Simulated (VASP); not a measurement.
# SiB5C (P4/mmm) in VASP: notebook, part 2 of 2

VASP 6.6.1. Earlier steps stand in the parts before.

### 3 Relaxation of cell and atoms, PBE

This run uses another cell than the first one, of 8.67 Å³/atom.

Input file INCAR:

```
PREC = Accurate
ENCUT = 600
EDIFF = 1E-7
ISMEAR = 0
SIGMA = 0.2
LREAL = F
LASPH = T
NELM = 120
ALGO = Normal
ISIF = 3
LWAVE = F
LCHARG = F
GGA = PE
IBRION = 2
NSW = 36
EDIFFG = -0.08
GGA_COMPAT = F
NELMIN = 4
```

Input file KPOINTS:

```
regular mesh
0
Gamma
  5 5 3
```

Input file POSCAR:

```
SiB5C
1.0
    3.2291660900      0.0000000000      0.0000000000
    0.0000000000      3.2291660900      0.0000000000
    0.0000000000      0.0000000000      5.8213644100
Si B C
1 5 1
Direct
    0.0000000000      0.0000000000      0.5000000000
    0.0000000000      0.5000000000      0.3029330100
    0.0000000000      0.5000000000      0.6970669900
    0.5000000000      0.0000000000      0.3029330100
    0.5000000000      0.0000000000      0.6970669900
    0.0000000000      0.0000000000      0.0000000000
    0.5000000000      0.5000000000      0.0000000000
```

Potentials or basis: VASP PAW PBE potentials, release 64 (Si, B, C).

Command:

```bash
> cat potpaw_PBE.64/Si/POTCAR potpaw_PBE.64/B/POTCAR potpaw_PBE.64/C/POTCAR > POTCAR
> mpirun -np 1 vasp_std > vasp.out
```

OUTCAR:

```text
PREC = Accurate
   ENCUT = 600
   EDIFF = 1E-7
   ISMEAR = 0
   LREAL = F
   LASPH = T
   NELM = 120
   ISIF = 3
   GGA = PE
   IBRION = 2
   NSW = 36
   EDIFFG = -0.08
   NELMIN = 4

 ion  position               nearest neighbor table
   1  0.000  0.000  0.500-   2 1.98   3 1.98   4 1.98   5 1.98   2 1.98   3 1.98   4 1.98   5 1.98

   2  0.000  0.500  0.303-   1 1.98   1 1.98
   3  0.000  0.500  0.697-   1 1.98   1 1.98
   4  0.500  0.000  0.303-   1 1.98   1 1.98
   5  0.500  0.000  0.697-   1 1.98   1 1.98
   6  0.000  0.000  0.000-
   7  0.500  0.500  0.000-

  LATTYP: Found a simple tetragonal cell.
 ALAT       =     3.2291660900
 C/A-ratio  =     1.8027454295

  Lattice vectors:

 A1 = (   3.2291660900,   0.0000000000,   0.0000000000)
 A2 = (   0.0000000000,   3.2291660900,   0.0000000000)
 A3 = (   0.0000000000,   0.0000000000,   5.8213644100)

Analysis of symmetry for initial positions (statically):
=====================================================================
 Subroutine PRICEL returns:
 Original cell was already a primitive cell.

 Routine SETGRP: Setting up the symmetry group for a
 simple tetragonal supercell.

 Subroutine GETGRP returns: Found 16 space group operations
 (whereof 16 operations were pure point group operations)
 out of a pool of 16 trial point group operations.

[... 251 lines left out ...]

 k-point     1 :       0.0000    0.0000    0.0000
  band No.  band energies     occupation
      1      -9.5808      2.00000
      2      -5.2704      2.00000
      3      -3.9397      2.00000
      4       1.9845      2.00000
      5       3.8981      2.00000
      6       3.8981      2.00000
      7       5.4464      2.00000
      8       8.1247      2.00000
      9       8.1247      2.00000
     10      10.0621      1.97980
     11      10.6749      0.04437
     12      10.6749      0.04437
     13      11.5237      0.00000
     14      11.5836      0.00000
[... 231 lines left out ...]
  FREE ENERGIE OF THE ION-ELECTRON SYSTEM (eV)
  ---------------------------------------------------
  free  energy   TOTEN  =       -36.6634737280 eV

  energy  without entropy=      -36.5787094743  energy(sigma->0) =      -36.62109160

[... ionic steps 4 to 14 ...]

--------------------------------------- Ionic step       15  -------------------------------------------

 number of electron      22.9999999 magnetization

------------------------ aborting loop because EDIFF is reached ----------------------------------------
[... 77 lines left out ...]
--------------------------------------- Ionic step       17  -------------------------------------------

 number of electron      23.0000000 magnetization

 Free energy of the ion-electron system (eV)
  ---------------------------------------------------
  ext. energy  EPLUGINS =         0.00000000
  ---------------------------------------------------
  free energy    TOTEN  =       -37.90147344 eV

  energy without entropy =      -37.87932708  energy(sigma->0) =      -37.89040026

 E-fermi :   9.1680     XC(G=0): -12.3670

 val. band max:        9.1585667224   @ k =   0.0000   0.0000   0.3333
 cond. band min:       9.2754672907   @ k =   0.4000   0.4000   0.3333
 fundamental gap:      0.1169005683
 Fermi energy:         9.1679881121

 k-point     1 :       0.0000    0.0000    0.0000
  band No.  band energies     occupation
      1      -8.1266      2.00000
      2      -5.7665      2.00000
      3      -5.3237      2.00000
      4       0.9108      2.00000
      5       2.7202      2.00000
      6       5.9472      2.00000
      7       5.9472      2.00000
      8       8.0789      2.00000
      9       8.0789      2.00000
     10       8.7555      1.99646
     11       8.7555      1.99646
     12      11.7462      0.00000
     13      11.9655      0.00000
     14      12.2923      0.00000
[... 231 lines left out ...]
  FREE ENERGIE OF THE ION-ELECTRON SYSTEM (eV)
  ---------------------------------------------------
  free  energy   TOTEN  =       -37.9014734440 eV

  energy  without entropy=      -37.8793270787  energy(sigma->0) =      -37.89040026

 reached required accuracy - stopping structural energy minimisation
```

CONTCAR:

```text
SiB5C
   1.00000000000000
     2.6759924676524038   -0.0000000000000000   -0.0000000000000000
    -0.0000000000000000    2.6759924676524038   -0.0000000000000000
     0.0000000000000000    0.0000000000000000    7.2406509008957203
  Si              B               C
     1     5     1
Direct
     0.0000000000000000    0.0000000000000000    0.5000000000000000
     0.0000000000000000    0.5000000000000000    0.2663278691751433
     0.0000000000000000    0.5000000000000000    0.7336721308248568
     0.5000000000000000    0.0000000000000000    0.2663278691751433
     0.5000000000000000    0.0000000000000000    0.7336721308248567
     0.0000000000000000    0.0000000000000000    0.0000000000000000
     0.5000000000000000    0.5000000000000000    0.0000000000000000

  0.00000000E+00  0.00000000E+00  0.00000000E+00
  0.00000000E+00  0.00000000E+00  0.00000000E+00
  0.00000000E+00  0.00000000E+00  0.00000000E+00
  0.00000000E+00  0.00000000E+00  0.00000000E+00
  0.00000000E+00  0.00000000E+00  0.00000000E+00
  0.00000000E+00  0.00000000E+00  0.00000000E+00
  0.00000000E+00  0.00000000E+00  0.00000000E+00
```

Run time: 4.1 min. Hardware: 1 thread of Intel Xeon 8481C, shared host; peak memory 0.19 GiB.

Results:

| Item | Value |
| --- | --- |
| Free energy | -37.9015 eV |
| Relaxed volume | 7.41 Å³/atom |
| Relaxed cell | a = 2.676 Å, b = 2.676 Å, c = 7.241 Å, α = 90.00°, β = 90.00°, γ = 90.00° |
| Space group after relaxing (to 0.1 Å) | P4/mmm (No. 123) |
| Energy gained by relaxing | 617.5 meV/atom |
| Ionic steps | 17 |
| Pressure after relaxing | -0.2 GPa |
| Largest force after relaxing | 0.012 eV/Å |
| Band gap on the k mesh | zero (an odd number of electrons rules out a gap without spin polarisation) |

Forces on the atoms (eV/Å):
```
Si   0.000  0.000  0.000
B    0.000  0.000 -0.012
B    0.000  0.000  0.012
B    0.000  0.000 -0.012
B    0.000  0.000  0.012
B    0.000  0.000  0.000
C    0.000  0.000  0.000
```

Stress tensor (GPa, compression positive):
```
 0.19  0.00  0.00
 0.00  0.19  0.00
 0.00  0.00 -0.92
```

Step by step:
| step | energy change (eV) | largest force (eV/Å) | pressure (GPa) | volume (Å³) |
| --- | --- | --- | --- | --- |
| 1 | 0.0000 | 2.3338 | -4.98 | 60.70 |
| 2 | -1.5702 | 1.6426 | -8.21 | 58.25 |
| 3 | -3.0847 | 1.3970 | 7.22 | 50.11 |
| 4 | -3.5620 | 0.8241 | 11.32 | 50.96 |
| 5 | -3.6824 | 0.8814 | 8.51 | 50.87 |
| 6 | -3.7052 | 0.9275 | 7.68 | 50.81 |
| 7 | -3.8701 | 0.5727 | -9.03 | 54.62 |
| 8 | -3.8767 | 0.6178 | -6.53 | 53.93 |
| 9 | -4.1035 | 0.5016 | -4.26 | 52.78 |
| 10 | -4.2808 | 0.0760 | 7.01 | 50.47 |
| 11 | -4.2915 | 0.1572 | 2.86 | 51.09 |
| 12 | -4.2944 | 0.0900 | 4.02 | 50.90 |
| 13 | -4.2495 | 0.4197 | -0.86 | 52.42 |
| 14 | -4.3194 | 0.0802 | 1.63 | 51.49 |
| 15 | -4.3194 | 0.0752 | 1.69 | 51.47 |
| 16 | -4.3193 | 0.0490 | -2.02 | 52.24 |
| 17 | -4.3227 | 0.0116 | -0.18 | 51.85 |

Final structure:
```
Si B C
1.0
     2.67599    0.00000    0.00000
     0.00000    2.67599    0.00000
     0.00000    0.00000    7.24065
Si B C
1 5 1
Cartesian
  0.0000 0.0000 3.6203
  0.0000 1.3380 1.9284
  0.0000 1.3380 5.3123
  1.3380 0.0000 1.9284
  1.3380 0.0000 5.3123
  0.0000 0.0000 0.0000
  1.3380 1.3380 0.0000
```

Caveat: the k points lie up to 0.47 Å⁻¹ apart in the final cell, too coarse for converged energies and pressures of a metal; the highest band isn't always empty, so the run may have too few bands; a cell axis changed by over 15 % at a fixed basis, so the end point is rough; an odd number of electrons without spin polarisation forces a metal; a magnetic or distorted state may lie lower.

### 4 Relaxation of cell and atoms, PBE

This run uses another cell than the first one, of 8.10 Å³/atom.

Input file INCAR:

```
PREC = Accurate
ENCUT = 600
EDIFF = 1E-7
ISMEAR = 0
SIGMA = 0.2
LREAL = False
LASPH = True
NELM = 120
ALGO = Normal
ISIF = 3
LWAVE = False
LCHARG = False
GGA = PE
IBRION = 2
NSW = 36
EDIFFG = -0.08
GGA_COMPAT = False
NELMIN = 4
```

Input file KPOINTS:

```
Automatic mesh
0
Gamma
  5 5 3
```

Input file POSCAR:

```
SiB5C
1.0
    3.1585097700      0.0000000000      0.0000000000
    0.0000000000      3.1585097700      0.0000000000
    0.0000000000      0.0000000000      5.6833856900
Si B C
1 5 1
Direct
    0.5000000000      0.5000000000      0.0000000000
    0.0000000000      0.5000000000      0.3029820900
    0.0000000000      0.5000000000      0.6970179100
    0.5000000000      0.0000000000      0.3029820900
    0.5000000000      0.0000000000      0.6970179100
    0.0000000000      0.0000000000      0.0000000000
    0.0000000000      0.0000000000      0.5000000000
```

Potentials or basis: VASP PAW PBE potentials, release 64 (Si, B, C).

Command:

```bash
> cat potpaw_PBE.64/Si/POTCAR potpaw_PBE.64/B/POTCAR potpaw_PBE.64/C/POTCAR > POTCAR
> mpirun -np 1 vasp_std > vasp.out
```

OUTCAR:

```text
PREC = Accurate
   ENCUT = 600
   EDIFF = 1E-7
   ISMEAR = 0
   LREAL = False
   LASPH = True
   NELM = 120
   ISIF = 3
   GGA = PE
   IBRION = 2
   NSW = 36
   EDIFFG = -0.08
   NELMIN = 4

 ion  position               nearest neighbor table
   1  0.500  0.500  0.000-   6 2.23   6 2.23   6 2.23   6 2.23   2 2.34   4 2.34   5 2.34   3 2.34
                             2 2.34   3 2.34   4 2.34   5 2.34
   2  0.000  0.500  0.303-   7 1.94   7 1.94   1 2.34   1 2.34
   3  0.000  0.500  0.697-   7 1.94   7 1.94   1 2.34   1 2.34
   4  0.500  0.000  0.303-   7 1.94   7 1.94   1 2.34   1 2.34
   5  0.500  0.000  0.697-   7 1.94   7 1.94   1 2.34   1 2.34
   6  0.000  0.000  0.000-   1 2.23   1 2.23   1 2.23   1 2.23
   7  0.000  0.000  0.500-   2 1.94   3 1.94   4 1.94   5 1.94   2 1.94   3 1.94   4 1.94   5 1.94

  LATTYP: Found a simple tetragonal cell.
 ALAT       =     3.1585097700
 C/A-ratio  =     1.7993883521

  Lattice vectors:

 A1 = (   3.1585097700,   0.0000000000,   0.0000000000)
 A2 = (   0.0000000000,   3.1585097700,   0.0000000000)
 A3 = (   0.0000000000,   0.0000000000,   5.6833856900)

Analysis of symmetry for initial positions (statically):
=====================================================================
 Subroutine PRICEL returns:
 Original cell was already a primitive cell.

 Routine SETGRP: Setting up the symmetry group for a
 simple tetragonal supercell.

 Subroutine GETGRP returns: Found 16 space group operations
[... 176 lines left out ...]
      2      -4.9343      2.00000
      3      -3.7688      2.00000
      4       2.3002      2.00000
      5       2.3002      2.00000
      6       4.9651      2.00000
      7       6.5871      2.00000
      8       6.6802      2.00000
      9       6.6860      2.00000
     10       6.6860      2.00000
     11       6.9210      2.00000
     12       6.9210      2.00000
     13       8.1565      2.00000
     14      10.1305      0.00000
[... 313 lines left out ...]
  FREE ENERGIE OF THE ION-ELECTRON SYSTEM (eV)
  ---------------------------------------------------
  free  energy   TOTEN  =       -37.8361727578 eV

  energy  without entropy=      -37.8040439467  energy(sigma->0) =      -37.82010835

[... ionic steps 4 to 8 ...]

--------------------------------------- Ionic step        9  -------------------------------------------

 number of electron      23.0000000 magnetization

------------------------ aborting loop because EDIFF is reached ----------------------------------------
[... 77 lines left out ...]
--------------------------------------- Ionic step       11  -------------------------------------------

 number of electron      23.0000000 magnetization

 Free energy of the ion-electron system (eV)
  ---------------------------------------------------
  ext. energy  EPLUGINS =         0.00000000
  ---------------------------------------------------
  free energy    TOTEN  =       -38.19772767 eV

  energy without entropy =      -38.15356928  energy(sigma->0) =      -38.17564848

 E-fermi :  10.7940     XC(G=0): -12.5734

 val. band max:       10.7032618742   @ k =   0.4000   0.0000   0.0000
 cond. band min:      10.8781110672   @ k =   0.0000   0.0000   0.3333
 fundamental gap:      0.1748491931
 Fermi energy:        10.7939645314

 k-point     1 :       0.0000    0.0000    0.0000
  band No.  band energies     occupation
      1      -8.1477      2.00000
      2      -4.9249      2.00000
      3      -4.0056      2.00000
      4       4.2442      2.00000
      5       4.2451      2.00000
      6       4.2451      2.00000
      7       7.5279      2.00000
      8       8.1031      2.00000
      9       8.1031      2.00000
     10       8.4634      2.00000
     11       8.4634      2.00000
     12       9.9340      2.00000
     13      10.9586      0.24445
     14      12.2539      0.00000
[... 231 lines left out ...]
  FREE ENERGIE OF THE ION-ELECTRON SYSTEM (eV)
  ---------------------------------------------------
  free  energy   TOTEN  =       -38.1977276678 eV

  energy  without entropy=      -38.1535692830  energy(sigma->0) =      -38.17564848

 reached required accuracy - stopping structural energy minimisation
```

OSZICAR:

```text
N       E                     dE             d eps       ncg     rms          rms(c)
DAV:   1     0.562278790392E+02    0.56228E+02   -0.11735E+04   360   0.154E+03
DAV:   2    -0.330393962783E+02   -0.89267E+02   -0.87662E+02   488   0.232E+02
DAV:   3    -0.373534530858E+02   -0.43141E+01   -0.42300E+01   515   0.458E+01
[... 108 lines left out ...]
DAV:   3    -0.381977375323E+02    0.54048E-04   -0.27072E-04   479   0.118E-01    0.294E-02
DAV:   4    -0.381977305658E+02    0.69664E-05   -0.21002E-05   437   0.394E-02    0.135E-02
DAV:   5    -0.381977279978E+02    0.25680E-05   -0.30116E-06   502   0.142E-02    0.340E-03
DAV:   6    -0.381977277205E+02    0.27728E-06   -0.16227E-06   537   0.851E-03    0.166E-03
DAV:   7    -0.381977276678E+02    0.52720E-07   -0.89498E-08   215   0.288E-03
  11 F= -.38197728E+02 E0= -.38175648E+02  d E =-.556359E-02
```

Wall time 2.2 min (1 thread of Intel Xeon 8481C, shared host); peak memory 0.19 GiB.

What came out:

```
Free energy                           : -38.1977 eV
Relaxed volume                        : 7.05 Å³/atom
Relaxed cell                          : a = 2.896 Å, b = 2.896 Å, c = 5.881 Å, α = 90.00°, β = 90.00°, γ = 90.00°
Space group after relaxing (to 0.1 Å) : P4/mmm (No. 123)
Energy gained by relaxing             : 163.4 meV/atom
Ionic steps                           : 11
Pressure after relaxing               : -0.4 GPa
Largest force after relaxing          : 0.056 eV/Å
Band gap on the k mesh                : zero (an odd number of electrons rules out a gap without spin polarisation)
```

Forces on the atoms (eV/Å):
```
Si   0.000  0.000  0.000
B    0.000  0.000  0.056
B    0.000  0.000 -0.056
B    0.000  0.000  0.056
B    0.000  0.000 -0.056
B    0.000  0.000  0.000
C    0.000  0.000  0.000
```

Stress tensor (GPa, compression positive):
```
-1.17  0.00  0.00
 0.00 -1.17  0.00
 0.00  0.00  1.29
```

The path:
| step | energy change (eV) | largest force (eV/Å) | pressure (GPa) | volume (Å³) |
| --- | --- | --- | --- | --- |
| 1 | 0.0000 | 0.0811 | -24.07 | 56.70 |
| 2 | -0.7715 | 0.6563 | 5.79 | 47.28 |
| 3 | -0.7822 | 0.5935 | 1.34 | 48.14 |
| 4 | -0.9557 | 0.4494 | 6.13 | 47.51 |
| 5 | -0.5801 | 1.1020 | 25.66 | 45.38 |
| 6 | -1.0495 | 0.0736 | 10.26 | 46.99 |
| 7 | -1.1369 | 0.1214 | 2.13 | 48.72 |
| 8 | -1.1380 | 0.2007 | 1.01 | 49.04 |
| 9 | -1.1382 | 0.1815 | 1.25 | 48.97 |
| 10 | -1.1427 | 0.1019 | 0.35 | 49.16 |
| 11 | -1.1437 | 0.0557 | -0.35 | 49.32 |

Final structure:
```
Si B C
1.0
     2.89600    0.00000    0.00000
     0.00000    2.89600    0.00000
     0.00000    0.00000    5.88093
Si B C
1 5 1
Direct
  0.50000 0.50000 0.00000
  0.00000 0.50000 0.29320
  0.00000 0.50000 0.70680
  0.50000 0.00000 0.29320
  0.50000 0.00000 0.70680
  0.00000 0.00000 0.00000
  0.00000 0.00000 0.50000
```

Caveat: the k points lie up to 0.43 Å⁻¹ apart in the final cell, too coarse for converged energies and pressures of a metal; an odd number of electrons without spin polarisation forces a metal; a magnetic or distorted state may lie lower; the relaxation stopped at a loose force limit of 0.08 eV/Å, so its end isn't a converged minimum.

### 5 Summary

```csv
cell,gap on the mesh (eV),pressure (GPa),relaxed volume (Å³/atom),largest force (eV/Å)
"relaxed from a = 3.399, b = 3.399, c = 5.505 Å, 7 atoms, atomic positions A",none,0.2,7.82,-
"relaxed from a = 3.229, b = 3.229, c = 5.821 Å, 7 atoms, atomic positions B",none,-0.2,7.41,0.01
"relaxed from a = 3.159, b = 3.159, c = 5.683 Å, 7 atoms, atomic positions C",none,-0.4,7.05,0.06
```

Alike in all rows: task relaxation of cell and atoms; level PBE; potentials or basis VASP PAW PBE potentials, release 64 (Si, B, C); no spin polarisation; k mesh 5 × 5 × 3; cutoff (eV) 600; smearing gaussian 0.2 eV.

Caveats: all runs use coarse meshes; an odd number of electrons without spin polarisation forces a metal; a magnetic or distorted state may lie lower; the highest band isn't always empty, so the run may have too few bands (at least some runs); a cell axis changed by over 15 % at a fixed basis, so the end point is rough (at least some runs); the relaxation stopped at a loose force limit of 0.08 eV/Å, so its end isn't a converged minimum (at least some runs).

Total energies depend on the potentials used, so only differences within one code and one set of settings carry meaning.

The gap in the log of VASP goes by the Fermi energy; the results here count the filled bands.

Checking the settings:

There is a warning in the output of one of the VASP runs behind these results (SiB5C, PBE, 5×5×3 mesh):

```
Your highest band is occupied at some k-points! Unless you are
performing a calculation for an insulator or semiconductor, without
unoccupied bands, you have included TOO FEW BANDS!! Please increase
the parameter NBANDS in file INCAR to ensure that the highest band
is unoccupied at all k-points. It is always recommended to include
a few unoccupied bands to accelerate the convergence of
molecular-dynamics runs (even for insulators or semiconductors),
since the presence of unoccupied bands improves wavefunction
prediction and helps to suppress 'band-crossings'.
```

With 15 bands the highest one wasn't always empty. A run without an empty band can't tell whether further states should be occupied, and if they should, its results are off.

So the calculation was run again with this line in the INCAR, and nothing else changed:

```
NBANDS = 21
```

The warning no longer appears.

|  | first run | second run |
| --- | --- | --- |
| energy per atom, σ → 0 (eV) | -5.4129 | -5.4129 |
| relaxed volume per atom (Å³) | 7.41 | 7.41 |
| relaxed length of the first cell vector (Å) | 2.676 | 2.676 |
| relaxed length of the third cell vector (Å) | 7.241 | 7.241 |

Here the values hardly move, which could only be known by checking.

Both runs used VASP 6.6.1, the later one in a build with local bug fixes. The second took 145 s on one core of an Intel Xeon 6975P-C, on a shared host.
